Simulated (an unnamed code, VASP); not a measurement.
# MoSe2 in two plane-wave programs, part 2 of 2

Aim: how closely do two programs agree when they are given the same cell, functional and k mesh? Of the first pair: The structure shown is the start of the unnamed-code relaxation below; VASP solves that cell, so the two are compared at the walk's first step.

VASP 6.6.1 and the unnamed code.

So far: Set-up; the unnamed code: relaxation, PBE; VASP: single point, PBE, start cell, pair 1.

## 3. VASP: single point, PBE, start cell, pair 1 (continued)

Level of this step: PBE, no spin polarisation; plane waves and PAW (Mo_sv, Se) (VASP).

Numbers of over 12 decimals in the logs are rounded to 6 here.

OUTCAR, selected parts (step 3):

```text
ion  position               nearest neighbor table
   1  0.667  0.333  0.322-   3 2.52   2 2.52   3 2.52   2 2.52   3 2.52   2 2.52
   2  0.000  0.000  0.376-   1 2.52   1 2.52   1 2.52
   3  0.000  0.000  0.267-   1 2.52   1 2.52   1 2.52

  LATTYP: Found a hexagonal cell.
 ALAT       =     3.2919730000
 C/A-ratio  =     9.2407969324

 Subroutine GETGRP returns: Found 12 space group operations
 (whereof  6 operations were pure point group operations)

The static configuration has the point symmetry C_3v.
 The point group associated with its full space group is D_3h.

 Found     12 irreducible k-points:

   k-points           NKPTS =     12   k-points in BZ     NKDIM =     12   number of bands    NBANDS=     19

   dimension x,y,z NGX =    24 NGY =   24 NGZ =  200
   dimension x,y,z NGXF=    48 NGYF=   48 NGZF=  400

   ENCUT  =  400.0 eV  29.40 Ry    5.42 a.u.   5.37  5.37 49.61*2*pi/ulx,y,z

   NELECT =      26.0000    total number of electrons

 k-points in reciprocal lattice and weights: Automatic mesh
   0.00000000  0.00000000  0.00000000       0.012
   0.11111111  0.00000000  0.00000000       0.074
   0.22222222 -0.00000000  0.00000000       0.074
   0.33333333  0.00000000  0.00000000       0.074
   0.44444444 -0.00000000  0.00000000       0.074
   0.11111111  0.11111111  0.00000000       0.074
   0.22222222  0.11111111  0.00000000       0.148
   0.33333333  0.11111111  0.00000000       0.148
   0.44444444  0.11111111  0.00000000       0.074
   0.22222222  0.22222222  0.00000000       0.074
   0.33333333  0.22222222  0.00000000       0.148
   0.33333333  0.33333333  0.00000000       0.025

 dipolmoment           0.000000      0.000000      0.000003 electrons x Angstroem

 average (electrostatic) potential at core
       1 -84.4531       2 -60.9991       3 -60.9992

 E-fermi :  -2.1655

 k-point     1 :       0.0000    0.0000    0.0000
  band No.  band energies     occupation
    ...
      9      -5.1008      2.00000
     10      -4.7587      2.00000
     11      -4.0850      2.00000
     12      -4.0850      2.00000
     13      -3.1780      2.00000
     14       0.0145      0.00000
     15       0.0145      0.00000
     16       0.2819      0.00000
     17       0.2819      0.00000
     18       1.7797      0.00000
    ...

 k-point     2 :       0.1111    0.0000    0.0000
  band No.  band energies     occupation
    ...
      9      -5.2524      2.00000
     10      -4.9295      2.00000
     11      -4.3534      2.00000
     12      -3.8729      2.00000
     13      -3.2394      2.00000
     14      -0.3920      0.00000
     15      -0.3809      0.00000
     16       0.0284      0.00000
     17       0.2655      0.00000
     18       2.1214      0.00000
    ...

 k-point     3 :       0.2222   -0.0000    0.0000
  band No.  band energies     occupation
    ...
      9      -6.0795      2.00000
     10      -4.9066      2.00000
     11      -4.4782      2.00000
     12      -4.1140      2.00000
     13      -3.5906      2.00000
     14      -1.0008      0.00000
     15      -0.4783      0.00000
     16      -0.4314      0.00000
     17       0.7324      0.00000
     18       2.7548      0.00000
    ...

  Total        1.1248418      1.1248424      1.3085632     -0.0000002      0.0000000      0.0000000
  in kB        6.3123788      6.3123821      7.3433854     -0.0000011      0.0000000      0.0000000
  external PRESSURE =       6.6560488 kB  Pullay stress =       0.0000000 kB

  energy-cutoff  :      400.00
  volume of cell :      285.50
      direct lattice vectors                 reciprocal lattice vectors
     3.291973000  0.000000000  0.000000000     0.303769199  0.175381236  0.000000000
    -1.645987000  2.850933000  0.000000000     0.000000000  0.350762364  0.000000000
     0.000000000  0.000000000 30.420454000     0.000000000  0.000000000  0.032872619

 POSITION                                       TOTAL-FORCE (eV/Angst)
 -----------------------------------------------------------------------------------
      1.64599      0.95031      9.78999         0.000000      0.000000      0.000000
      0.00000      0.00000     11.44510        -0.000000     -0.000000      0.432488
      0.00000      0.00000      8.13487        -0.000000     -0.000000     -0.432488
 -----------------------------------------------------------------------------------
    total drift:                               -0.001624      0.000014      0.000086

  FREE ENERGIE OF THE ION-ELECTRON SYSTEM (eV)
  ---------------------------------------------------
  free  energy   TOTEN  =       -19.9696558537 eV

  energy  without entropy=      -19.9696558281  energy(sigma->0) =      -19.96965584

 vacuum level on the upper side and lower side of the slab         2.413         2.413

 total charge
# of ion       s       p       d       tot
------------------------------------------
    1        2.276   6.191   3.961  12.427
    2        1.478   2.338   0.064   3.880
    3        1.478   2.338   0.064   3.880
--------------------------------------------------
tot          5.231  10.867   4.088  20.186

[... 3 further parts left out ...]
```

This run has no spin polarisation, so a moment on Mo, if there is one, isn't seen. The gap is read on the k-mesh alone, so it is an upper bound where the band edges lie off the mesh.

## 4. Side by side

Known differences besides the potentials themselves: the unnamed code cuts the interaction across the vacuum, VASP repeats the sheet with a dipole correction (LDIPOL); the data sets hold 46 valence electrons in the unnamed code (on its default PAW (the set named soft_2) files) and 26 in VASP; the cutoff is 420 eV in the unnamed code and 400 eV in VASP. Total energies have different zeros and are not compared.

Forces (eV/Å; atoms numbered as in POSCAR):

```csv
atom,"unnamed code x, y, z","VASP x, y, z"
Mo1,"0.000, 0.000, 0.000","0.000, 0.000, 0.000"
Se2,"0.000, 0.000, 0.393","0.000, 0.000, 0.432"
Se3,"0.000, 0.000, -0.393","0.000, 0.000, -0.432"
```

The forces differ by 19 meV/Å r.m.s., which is 9.2 % of the r.m.s. force of 0.204 eV/Å (both taken over all components). Where the cell holds vacuum, a pressure given here is an average over it and none of the material.

## 5. What the set-up changes

Further runs change the set-up of one program: the unnamed code's method, potentials or start, or VASP's data sets, cutoff or form of LDA. The table gives that difference for each run.

```csv
run,r.m.s. force difference (meV/Å)
as above,19
VASP with the data sets Mo and Se_sv_GW and a cutoff of 620 eV,13
```

## 6. The unnamed code: relaxation, PBE

This run makes the geometry at which the two programs are then compared.

The structure compared here is the end of the unnamed-code relaxation.

This is the run of step 2 again, met here at its other cell.

## 7. VASP: single point, PBE, relaxed cell, pair 2

The same cell, functional, mesh and smearing now go to VASP, with its own data sets.

The input, INCAR:

```
SYSTEM = MoSe2
PREC = Accurate
ENCUT = 400
EDIFF = 1E-06
NELM = 120
ISMEAR = -1
SIGMA = 0.05
LREAL = .FALSE.
ALGO = Normal
GGA = PE
NBANDS = 19
LASPH = .TRUE.
LORBIT = 11
LWAVE = .FALSE.
LCHARG = .FALSE.
ISIF = 2
LDIPOL = .TRUE.
IDIPOL = 3
DIPOL = 0.5 0.5 0.322
LVHAR = .TRUE.
GGA_COMPAT = .FALSE.
EFERMI = MIDGAP
NELMDL = -8
KPAR = 2
```

The input, POSCAR:

```
MoSe2
1.0
    3.3190074519      0.0000000029      0.0000000000
   -1.6595037285      2.8743447673      0.0000000000
    0.0000000000      0.0000000000     30.4204536464
Mo Se
1 2
Direct
    0.6666666667      0.3333333333      0.3218225183
    0.0000000000      1.0000000000      0.3766866438
    0.0000000000      1.0000000000      0.2669583928
```

The input, KPOINTS:

```
Automatic mesh
0
Gamma
9 9 1
0 0 0
```

The projector-augmented-wave data sets are Mo_sv and Se (PBE family, release 64).

Launch:

```
$ mpirun -np 2 vasp_std
```

The log of the run:

```text
[... set-up lines as in an earlier step ...]
 entering main loop
       N       E                     dE             d eps       ncg     rms          rms(c)
DAV:   1     0.127991076540E+03    0.12799E+03   -0.11455E+04   648   0.823E+02
DAV:   2    -0.973060910509E+01   -0.13772E+03   -0.13423E+03   632   0.190E+02
DAV:   3    -0.209071197335E+02   -0.11177E+02   -0.11119E+02   617   0.494E+01
DAV:   4    -0.210323880165E+02   -0.12527E+00   -0.12485E+00   600   0.571E+00
[...]
DAV:  24    -0.199872026796E+02   -0.20936E-05   -0.42790E-08   376   0.952E-04    0.180E-04
DAV:  25    -0.199872037437E+02   -0.10641E-05   -0.10345E-08   317   0.374E-04    0.103E-04
DAV:  26    -0.199872041318E+02   -0.38809E-06   -0.41684E-09   306   0.234E-04
   1 F= -.19987204E+02 E0= -.19987204E+02  d E =-.421474E-07
```

Hardware: 2 MPI ranks of Intel Xeon Platinum 8375C at 2.90GHz (Ice Lake), shared host.

OUTCAR, selected parts (step 7):

```text
  Total       -0.0036878     -0.0036878      0.0124097      0.0000000      0.0000000      0.0000000
  in kB       -0.0203595     -0.0203595      0.0685106      0.0000000      0.0000000      0.0000000
  external PRESSURE =       0.0092639 kB  Pullay stress =       0.0000000 kB

 POSITION                                       TOTAL-FORCE (eV/Angst)
 -----------------------------------------------------------------------------------
      1.65950      0.95811      9.78999         0.000000     -0.000000     -0.000000
      0.00000      0.00000     11.45898        -0.000000      0.000000      0.040023
      0.00000      0.00000      8.12100        -0.000000     -0.000000     -0.040023
 -----------------------------------------------------------------------------------
    total drift:                               -0.000000      0.000000      0.000011

  FREE ENERGIE OF THE ION-ELECTRON SYSTEM (eV)
  ---------------------------------------------------
  free  energy   TOTEN  =       -19.9872041318 eV

  energy  without entropy=      -19.9872040896  energy(sigma->0) =      -19.98720411

[... 1 part as in an earlier step ...]

[... 2 further parts left out ...]
[key lines of the parts left out:]
E-fermi :  -2.2242
```

## 8. Comparison

What differs besides the data sets and the points named for the pairs above, as far as they apply: the data sets hold 46 valence electrons in the unnamed code (on its default PAW (the set named soft_2) files) and 26 in VASP. Total energies have different zeros and are not compared.

The two programs side by side:

```csv
quantity,unnamed code,VASP,difference
gap on the k mesh (eV),1.451,1.451,0.000
```

The largest component of a force difference here is 37 meV/Å. A gap on the mesh is an upper bound, since the band edges may lie between its points. Where the cell holds vacuum, a pressure given here is an average over it and none of the material.

## 9. Results

```
r.m.s. force difference (single point, PBE, start cell, pair 1)   : 9.2 % of the r.m.s. force
r.m.s. force difference (single point, PBE, relaxed cell, pair 2) : 17 meV/Å
```

The r.m.s. force difference is 9.2 % of the r.m.s. force (single point, PBE, start cell, pair 1), beyond the 3 % picked in this series as the mark of a large difference. The data sets hold unlike numbers of valence electrons (46 in the unnamed code and 26 in VASP), so part of the differences may come from the potentials. Single point, PBE, start cell, pair 1, VASP with the data sets Mo and Se_sv_GW and a cutoff of 620 eV: r.m.s. force difference goes from 19 to 13 meV/Å. What causes the difference of the single point, PBE, relaxed cell, pair 2 pair stays open here. 1 further pair of this series is not shown here. Such differences can come from data sets, numerical settings and the points named under the comparisons, not from the functional's error against experiment.

[Lines on the potential files, build, host, timing and source positions are cut from VASP's logs without a mark.]

[Logs are printed without paths, hosts, clocks, repeated set-up lines and the standing remarks that a program may print on its own settings, such as how far it seeks lower states.]

[Hosts, paths, dates, database ids (printed as entryN), source tags and the programs' standing remarks are cut or masked in the printed files.]

[VASP runs that did not converge can be left out without a line of their own.]
